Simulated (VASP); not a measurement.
# What goes wrong when the modes of BiTeI are computed with a bad input, part 2 of 3

Some phonon runs on BiTeI get a fault in the input on purpose. Which of them show, and how? The starting structure is a computed structure from the Materials Project.

VASP 6.6.1.

### Step 2. Reference modes (continued)

Level of this step: LDA; plane waves and PAW (Bi_d, I, Te) (VASP).

From OUTCAR (step 2):

```text
ion  position               nearest neighbor table
   1  0.000  0.000  0.921-   3 3.01   3 3.01   3 3.01   2 3.24   2 3.24   2 3.24
   2  0.333  0.667  0.232-   1 3.24   1 3.24   1 3.24
   3  0.667  0.333  0.666-   1 3.01   1 3.01   1 3.01

  LATTYP: Found a hexagonal cell.
 ALAT       =     4.3032234047
 C/A-ratio  =     1.5522343062

 Subroutine GETGRP returns: Found  6 space group operations
 (whereof  6 operations were pure point group operations)

The static configuration has the point symmetry C_3v.

 Found     35 irreducible k-points:

   k-points           NKPTS =     35   k-points in BZ     NKDIM =     35   number of bands    NBANDS=     20

   dimension x,y,z NGX =    30 NGY =   30 NGZ =   48
   dimension x,y,z NGXF=    60 NGYF=   60 NGZF=   96

   ENCUT  =  450.0 eV  33.07 Ry    5.75 a.u.   7.44  7.44 11.55*2*pi/ulx,y,z

   NELECT =      28.0000    total number of electrons

 k-points in reciprocal lattice and weights: Automatic mesh
   0.00000000  0.00000000  0.00000000       0.004
   0.12500000 -0.00000000  0.00000000       0.023
   0.25000000 -0.00000000  0.00000000       0.023
   0.37500000 -0.00000000  0.00000000       0.023
   0.50000000 -0.00000000  0.00000000       0.012
   0.12500000  0.12500000  0.00000000       0.023
   0.25000000  0.12500000  0.00000000       0.047
   0.37500000  0.12500000  0.00000000       0.047
   0.25000000  0.25000000  0.00000000       0.023
[...]
0.25000000  0.25000000  0.50000000       0.023
   0.37500000  0.25000000  0.50000000       0.023

 average (electrostatic) potential at core
       1-106.0562       2 -91.2314       3 -89.7826

  Total        0.0029064      0.0029064      0.0027791     -0.0000000      0.0000000     -0.0000000
  in kB        0.0434711      0.0434711      0.0415671     -0.0000000      0.0000000     -0.0000000
  external PRESSURE =       0.0428364 kB  Pullay stress =       0.0000000 kB

  energy-cutoff  :      450.00
  volume of cell :      107.12
      direct lattice vectors                 reciprocal lattice vectors
     4.303223405  0.000000000  0.000000000     0.232383938  0.134166929  0.000000000
    -2.151611702  3.726700787  0.000000000     0.000000000  0.268333858  0.000000000
     0.000000000  0.000000000  6.679610996     0.000000000  0.000000000  0.149709317

 POSITION                                       TOTAL-FORCE (eV/Angst)
 -----------------------------------------------------------------------------------
      0.00000      0.00000      6.15214        -0.000000      0.000000     -0.000745
     -0.00000      2.48447      1.55051        -0.000000      0.000000      0.000453
      2.15161      1.24223      4.44957         0.000000     -0.000000      0.000292
 -----------------------------------------------------------------------------------
    total drift:                               -0.000000     -0.000000     -0.000287

 MACROSCOPIC STATIC DIELECTRIC TENSOR (including local field effects in DFT)
 ------------------------------------------------------
          15.767024    -0.000000    -0.000000
          -0.000000    15.767024     0.000000
          -0.000000     0.000000    11.688606
 ------------------------------------------------------

 PIEZOELECTRIC TENSOR (including local field effects)  for field in x, y, z        (C/m^2)
          XX          YY          ZZ          XY          YZ          ZX
  --------------------------------------------------------------------------------
  x     0.00000    -0.00000    -0.00000    -0.05919     0.00000    -0.10512
  y    -0.05919     0.05919     0.00000    -0.00000    -0.10512     0.00000
  z    -0.00650    -0.00650    -0.13075     0.00000     0.00000     0.00000

 BORN EFFECTIVE CHARGES (including local field effects) (in |e|, cummulative output)
 ---------------------------------------------------------------------------------
 ion    1
    1     5.53769    -0.00000     0.00000
    2    -0.00000     5.53769    -0.00000
    3     0.00000    -0.00000     1.94473
 ion    2
    1    -2.87110     0.00000     0.00000
    2     0.00000    -2.87110     0.00000
    3    -0.00000     0.00000    -2.08192
 ion    3
    1    -2.66659     0.00000    -0.00000
    2     0.00000    -2.66659     0.00000
    3     0.00000     0.00000     0.13719

 Eigenvectors and eigenvalues of the dynamical matrix
 ----------------------------------------------------

   1 f  =    4.564215 THz    28.677810 2PiTHz  152.245833 cm-1    18.876069 meV
             X         Y         Z           dx          dy          dz
      0.000000  0.000000  6.152137    -0.000000   -0.000000   -0.674311
     -0.000000  2.484467  1.550511    -0.000000   -0.000000    0.138541
      2.151612  1.242234  4.449568     0.000000    0.000000    0.725335

   2 f  =    3.300238 THz    20.736008 2PiTHz  110.084095 cm-1    13.648682 meV
             X         Y         Z           dx          dy          dz
      0.000000  0.000000  6.152137    -0.415767    0.235546    0.000000
     -0.000000  2.484467  1.550511    -0.205542    0.116446    0.000000
      2.151612  1.242234  4.449568     0.736149   -0.417053   -0.000000

   3 f  =    3.300238 THz    20.736008 2PiTHz  110.084095 cm-1    13.648682 meV
             X         Y         Z           dx          dy          dz
      0.000000  0.000000  6.152137     0.235546    0.415767    0.000000
     -0.000000  2.484467  1.550511     0.116446    0.205542   -0.000000
      2.151612  1.242234  4.449568    -0.417053   -0.736149    0.000000

   4 f  =    2.923929 THz    18.371589 2PiTHz   97.531779 cm-1    12.092394 meV
             X         Y         Z           dx          dy          dz
      0.000000  0.000000  6.152137     0.000000    0.000000   -0.306497
     -0.000000  2.484467  1.550511     0.000000    0.000000    0.841133
      2.151612  1.242234  4.449568    -0.000000   -0.000000   -0.445595

   5 f  =    1.985569 THz    12.475701 2PiTHz   66.231466 cm-1     8.211652 meV
             X         Y         Z           dx          dy          dz
      0.000000  0.000000  6.152137    -0.494159    0.279961   -0.000000
     -0.000000  2.484467  1.550511     0.711592   -0.403145   -0.000000
      2.151612  1.242234  4.449568    -0.080409    0.045555   -0.000000

   6 f  =    1.985569 THz    12.475701 2PiTHz   66.231466 cm-1     8.211652 meV
             X         Y         Z           dx          dy          dz
      0.000000  0.000000  6.152137    -0.279961   -0.494159   -0.000000
     -0.000000  2.484467  1.550511     0.403145    0.711592   -0.000000
      2.151612  1.242234  4.449568    -0.045555   -0.080409   -0.000000

   7 f/i=    0.002015 THz     0.012660 2PiTHz    0.067210 cm-1     0.008333 meV
             X         Y         Z           dx          dy          dz
      0.000000  0.000000  6.152137    -0.000000    0.000000   -0.671837
     -0.000000  2.484467  1.550511    -0.000000    0.000000   -0.522783
      2.151612  1.242234  4.449568    -0.000000    0.000000   -0.524722

   8 f/i=    0.004200 THz     0.026389 2PiTHz    0.140098 cm-1     0.017370 meV
             X         Y         Z           dx          dy          dz
      0.000000  0.000000  6.152137     0.047569   -0.668448   -0.000000
     -0.000000  2.484467  1.550511     0.037245   -0.523371   -0.000000
      2.151612  1.242234  4.449568     0.037266   -0.523662   -0.000000

   9 f/i=    0.004200 THz     0.026389 2PiTHz    0.140098 cm-1     0.017370 meV
             X         Y         Z           dx          dy          dz
      0.000000  0.000000  6.152137     0.668448    0.047569   -0.000000
     -0.000000  2.484467  1.550511     0.523371    0.037245   -0.000000
      2.151612  1.242234  4.449568     0.523662    0.037266   -0.000000

 MACROSCOPIC STATIC DIELECTRIC TENSOR IONIC CONTRIBUTION
 ------------------------------------------------------
          21.034239    -0.000000     0.000000
          -0.000000    21.034239    -0.000000
           0.000000    -0.000000     2.201730
 ------------------------------------------------------

 ELASTIC MODULI CONTR FROM IONIC RELAXATION (kBar)
 Direction    XX          YY          ZZ          XY          YZ          ZX
 --------------------------------------------------------------------------------
 XX        -220.6555    -60.0283   -224.6283      0.0000    152.7214     -0.0000
 YY         -60.0283   -220.6555   -224.6283      0.0000   -152.7214      0.0000
 ZZ        -224.6283   -224.6283   -362.9255      0.0000     -0.0000      0.0000
 XY           0.0000      0.0000      0.0000    -80.3136      0.0000    153.0571
 YZ         152.7214   -152.7214     -0.0000      0.0000   -293.9674      0.0000
 ZX          -0.0000      0.0000      0.0000    153.0571      0.0000   -295.4211
 --------------------------------------------------------------------------------

 PIEZOELECTRIC TENSOR IONIC CONTR  for field in x, y, z        (C/m^2)
          XX          YY          ZZ          XY          YZ          ZX
  --------------------------------------------------------------------------------
  x     0.00000    -0.00000     0.00000    -0.09692     0.00000    -0.07817
  y    -0.09692     0.09692    -0.00000    -0.00000    -0.07232     0.00000
  z     0.30608     0.30608     0.55582    -0.00000     0.00000    -0.00000
```

Energies printed during the response cycles are not total energies of the cell.

Reference: the zone-centre modes are A1 (2) 152.2, E (2) 110.1, A1 (1) 97.5, E (1) 66.2 cm⁻¹.

### Step 3. Modes with finite displacements, else as the reference

Against step 2 the input has IBRION = 6, NFREE = 2, POTIM = 0.015 and no LEPSILON (also changed: NSW).

File INCAR:

```
SYSTEM = BiTeI
PREC = Accurate
ENCUT = 450
EDIFF = 1E-08
NELM = 100
ISMEAR = 0
SIGMA = 0.03
LREAL = .FALSE.
ALGO = Normal
GGA = CA
NBANDS = 20
LORBIT = 11
LWAVE = .FALSE.
LCHARG = .FALSE.
KPAR = 2
IBRION = 6
NFREE = 2
POTIM = 0.015
NSW = 1
ISIF = 2
```

File POSCAR:

```
BiTeI
1.0
    4.3032234047      0.0000000000      0.0000000000
   -2.1516117024      3.7267007866      0.0000000000
    0.0000000000      0.0000000000      6.6796109962
Bi I Te
1 1 1
Direct
    0.0000000000      0.0000000000      0.9210321768
    0.3333333333      0.6666666667      0.2321259669
    0.6666666667      0.3333333333      0.6661418463
```

File KPOINTS:

```
Automatic mesh
0
Gamma
8 8 4
0 0 0
```

The projector-augmented-wave data sets are Bi_d, I and Te (LDA family, release 64).

Command:

```
> mpirun -np 2 vasp_std
```

What it wrote:

```text
[... set-up lines as in an earlier step ...]
 entering main loop
       N       E                     dE             d eps       ncg     rms          rms(c)
[... 13 cycles as in an earlier step ...]
   1 F= -.11375417E+02 E0= -.11375417E+02  d E =-.123095E-19
[... from here on, the cycles between the ionic steps are left out ...]
   2 F= -.11375056E+02 E0= -.11375056E+02  d E =-.820479E-20
   3 F= -.11375056E+02 E0= -.11375056E+02  d E =-.828769E-20
   4 F= -.11374420E+02 E0= -.11374420E+02  d E =-.703933E-17
   5 F= -.11374438E+02 E0= -.11374438E+02  d E =-.177295E-22
   6 F= -.11375228E+02 E0= -.11375228E+02  d E =-.125018E-19
   7 F= -.11375228E+02 E0= -.11375228E+02  d E =-.124199E-19
   8 F= -.11375047E+02 E0= -.11375047E+02  d E =-.117260E-19
   9 F= -.11375035E+02 E0= -.11375035E+02  d E =-.404592E-19
  10 F= -.11374958E+02 E0= -.11374958E+02  d E =-.472612E-20
  11 F= -.11374958E+02 E0= -.11374958E+02  d E =-.472890E-20
  12 F= -.11374678E+02 E0= -.11374678E+02  d E =-.468135E-22
  13 F= -.11374670E+02 E0= -.11374670E+02  d E =-.496569E-17
 Finite differences progress:
  Degree of freedom:   6/  6
  Displacement:        2/  2
  Total:              12/ 12
```

It took 6.2 min on 2 MPI ranks of Intel Xeon Platinum 8488C (Sapphire Rapids), shared host; peak memory 0.97 GiB; 12 min of CPU time.

Parts of OUTCAR (step 3):

```text
  Total       -0.0940421     -0.0940421     -0.1465658      0.0000000      0.0000000     -0.0000000
  in kB       -1.4065763     -1.4065763     -2.1921666      0.0000000      0.0000000     -0.0000000
  external PRESSURE =      -1.6684397 kB  Pullay stress =       0.0000000 kB

 POSITION                                       TOTAL-FORCE (eV/Angst)
 -----------------------------------------------------------------------------------
      0.00000      0.00000      6.15214         0.000000     -0.000000     -0.090641
     -0.00000      2.48447      1.55051        -0.000000      0.000000     -0.008311
      2.15161      1.24223      4.43457         0.000000      0.000000      0.098953
 -----------------------------------------------------------------------------------
    total drift:                               -0.000000     -0.000000     -0.000206

  FREE ENERGIE OF THE ION-ELECTRON SYSTEM (eV)
  ---------------------------------------------------
  free  energy   TOTEN  =       -11.3746703411 eV

  energy  without entropy=      -11.3746703411  energy(sigma->0) =      -11.37467034

[... 2 parts as in an earlier step ...]

[... 1 further part left out ...]
[key lines of the parts left out:]
E-fermi :   5.1310
```

The last energy, forces and stress in OUTCAR belong to the last displaced cell, not to that of POSCAR.

With finite displacements, else as the reference the modes are A1 (2) 152.3, E (2) 110.0, A1 (1) 97.5, E (1) 66.2 cm⁻¹; the largest shift is +0.1 cm⁻¹, in A1 (2), from the reference.

### Step 4. Modes with a cutoff far too low

A slip made on purpose: a cutoff far too low. Against step 2 the input has ENCUT = 130 (also changed: NELM).

File INCAR:

```
SYSTEM = BiTeI
PREC = Accurate
ENCUT = 130
EDIFF = 1E-08
NELM = 60
ISMEAR = 0
SIGMA = 0.03
LREAL = .FALSE.
ALGO = Normal
GGA = CA
NBANDS = 20
LORBIT = 11
LWAVE = .FALSE.
LCHARG = .FALSE.
KPAR = 2
IBRION = 8
LEPSILON = .TRUE.
ISIF = 2
```

POSCAR is that of step 3.

KPOINTS is that of step 3.

Command:

```
> mpirun -np 2 vasp_std
```

What it wrote:

```text
[... set-up lines as in an earlier step ...]
 entering main loop
       N       E                     dE             d eps       ncg     rms          rms(c)
DAV:   1     0.859380172599E+02    0.85938E+02   -0.65826E+03  1744   0.405E+02
DAV:   2     0.105080441349E+02   -0.75430E+02   -0.73796E+02  1768   0.138E+02
DAV:   3     0.785750316487E+01   -0.26505E+01   -0.26426E+01  1612   0.238E+01
DAV:   4     0.783705333340E+01   -0.20450E-01   -0.20448E-01  1616   0.232E+00
[...]
DAV:  14     0.108675263023E+02    0.17758E-06   -0.66023E-07  1576   0.407E-03    0.165E-03
DAV:  15     0.108675262785E+02   -0.23832E-07   -0.54946E-08  1644   0.109E-03    0.134E-03
DAV:  16     0.108675262731E+02   -0.53606E-08   -0.32632E-09   892   0.294E-04
   1 F= 0.10867526E+02 E0= 0.10867526E+02  d E =-.946490E-22
 Linear response reoptimize wavefunctions to high precision
DAV:   1     0.108675262716E+02   -0.15525E-08   -0.12035E-09   948   0.166E-04
DAV:   2     0.108675262716E+02   -0.36380E-10   -0.16203E-10   824   0.601E-05
 Linear response G [H, r] |phi>, progress :
  Direction:   1
[...]
RMM:  10    -0.448247995739E-01    0.43631E-08    0.16274E-09  8120   0.428E-06    0.190E-06
 first order change of Fermi-energy   0.91975E-04
 force on displaced ion       3 direction 1 :  -4.491  -0.000   0.000
 Born effective charge ion    3 direction 1 :  -2.533  -0.001  -0.000
 Linear response progress:
  Degree of freedom:   6/  6
       N       E                     dE             d eps       ncg     rms          rms(c)
RMM:   1    -0.577657795177E-01   -0.57766E-01    0.47022E-02  2966   0.817E-01
RMM:   2    -0.569395789162E-01    0.82620E-03   -0.17342E-03  2066   0.160E-01    0.356E-01
RMM:   3    -0.567889550347E-01    0.15062E-03   -0.13223E-04  2336   0.461E-02    0.214E-01
RMM:   4    -0.567065923567E-01    0.82363E-04   -0.69120E-05  2326   0.303E-02    0.345E-02
[...]
RMM:   9    -0.567037063652E-01    0.44193E-07   -0.96959E-10  2427   0.769E-05    0.116E-04
RMM:  10    -0.567036752481E-01    0.31117E-07   -0.10623E-09  2306   0.492E-05    0.326E-05
RMM:  11    -0.567036707663E-01    0.44818E-08   -0.22647E-09  2317   0.106E-05    0.660E-06
 first order change of Fermi-energy   0.50882E-01
 force on displaced ion       3 direction 3 :  -0.000  -0.000  -7.116
 Born effective charge ion    3 direction 3 :   0.000  -0.000   0.339
 Born effective charges drift removed
 Linear response finished
```

Run time: 68 s. Hardware: 2 MPI ranks; peak memory 0.43 GiB.

From OUTCAR (step 4):

```text
  Total     -163.4213846   -163.4213845   -163.1915534      0.0000000      0.0000000     -0.0000000
  in kB    -2444.2739465  -2444.2739464  -2440.8363894      0.0000000      0.0000000     -0.0000000
  external PRESSURE =   -2443.1280941 kB  Pullay stress =       0.0000000 kB

 POSITION                                       TOTAL-FORCE (eV/Angst)
 -----------------------------------------------------------------------------------
      0.00000      0.00000      6.15214         0.000000     -0.000000     -0.172695
     -0.00000      2.48447      1.55051        -0.000000     -0.000000     -0.291824
      2.15161      1.24223      4.44957        -0.000000      0.000000      0.464518
 -----------------------------------------------------------------------------------
    total drift:                                0.000001     -0.000003     -0.001117

 MACROSCOPIC STATIC DIELECTRIC TENSOR (including local field effects in DFT)
 ------------------------------------------------------
          17.129234    -0.000000    -0.000000
          -0.000000    17.129234     0.000000
          -0.000000     0.000000    12.603500
 ------------------------------------------------------

 MACROSCOPIC STATIC DIELECTRIC TENSOR IONIC CONTRIBUTION
 ------------------------------------------------------
          46.721972    -0.000000     0.000000
          -0.000000    46.721972    -0.000000
           0.000000    -0.000000     6.411864
 ------------------------------------------------------

[... 1 part as in an earlier step ...]

[... 1 further part left out ...]
```

With a cutoff far too low the modes are A1 (2) 156.5, E (2) 116.5, A1 (1) 86.2, E (1) 54.2 cm⁻¹; the largest shift is -12.0 cm⁻¹, in E (1), from the reference.

### Correction: too coarse a k mesh for the dielectric tensor

The dielectric tensor of the phonon run of BiTeI at LDA with ENCUT = 450, 35.71 Å³ of cell an atom, a 8×8×4 mesh and EDIFF = 1e-08 comes from a 8×8×4 mesh. It converges far more slowly with the k mesh than the energy does, because the transitions with the least energy weigh most and often lie in a small part of the zone. VASP doesn't warn of that, so only denser meshes can show it.

The rerun has a denser mesh (without the modes, to save time). Changes to INCAR:

```diff
-KPAR = 2
+KPAR = 16
-IBRION = 8
```

KPOINTS:

```
Automatic mesh
0
Gamma
16 16 8
0 0 0
```

KPAR shares the k points among the ranks. The runs side by side:

| run | k mesh | ε∞ xx | ε∞ zz | Born charge zz of the first Bi (e) | Born charge xx of the first Te (e) | wall time |
| --- | --- | --- | --- | --- | --- | --- |
| first run | 8×8×4 | 15.767 | 11.689 | 1.945 | -2.667 | 23 min |
| the same again | 8×8×4 | 15.767 | 11.689 | 1.945 | -2.667 | 4.5 min |
| test | 12×12×6 | 15.984 | 11.422 | 1.987 | -2.704 | 4.1 min |
| rerun | 16×16×8 | 16.062 | 11.394 | 1.988 | -2.712 | 8.3 min |

The last two rows agree within 0.078 in ε∞ and 0.008 e, so these results are converged in this setting to about that. The first run was on 2 MPI ranks of Intel Xeon Platinum 8488C (Sapphire Rapids), shared host. The new runs used another build of VASP 6.6.1, on 16 MPI ranks of AMD EPYC (Zen 4) in a virtual machine, shared host.

ε∞ zz goes from 11.689 to 11.394 (-2.5 %). These values supersede the first ones. Other numbers and conclusions that rest on the first run may be off too.

[end of part 2 of 3]

[Lines on the potential files, build, host, timing and source positions are cut from VASP's logs without a mark.]

[Logs are printed without paths, hosts, clocks, repeated set-up lines and the standing remarks that a program may print on its own settings, such as how far it seeks lower states.]

[Hosts, paths, dates, database ids (printed as entryN), source tags and the programs' standing remarks are cut or masked in the printed files.]
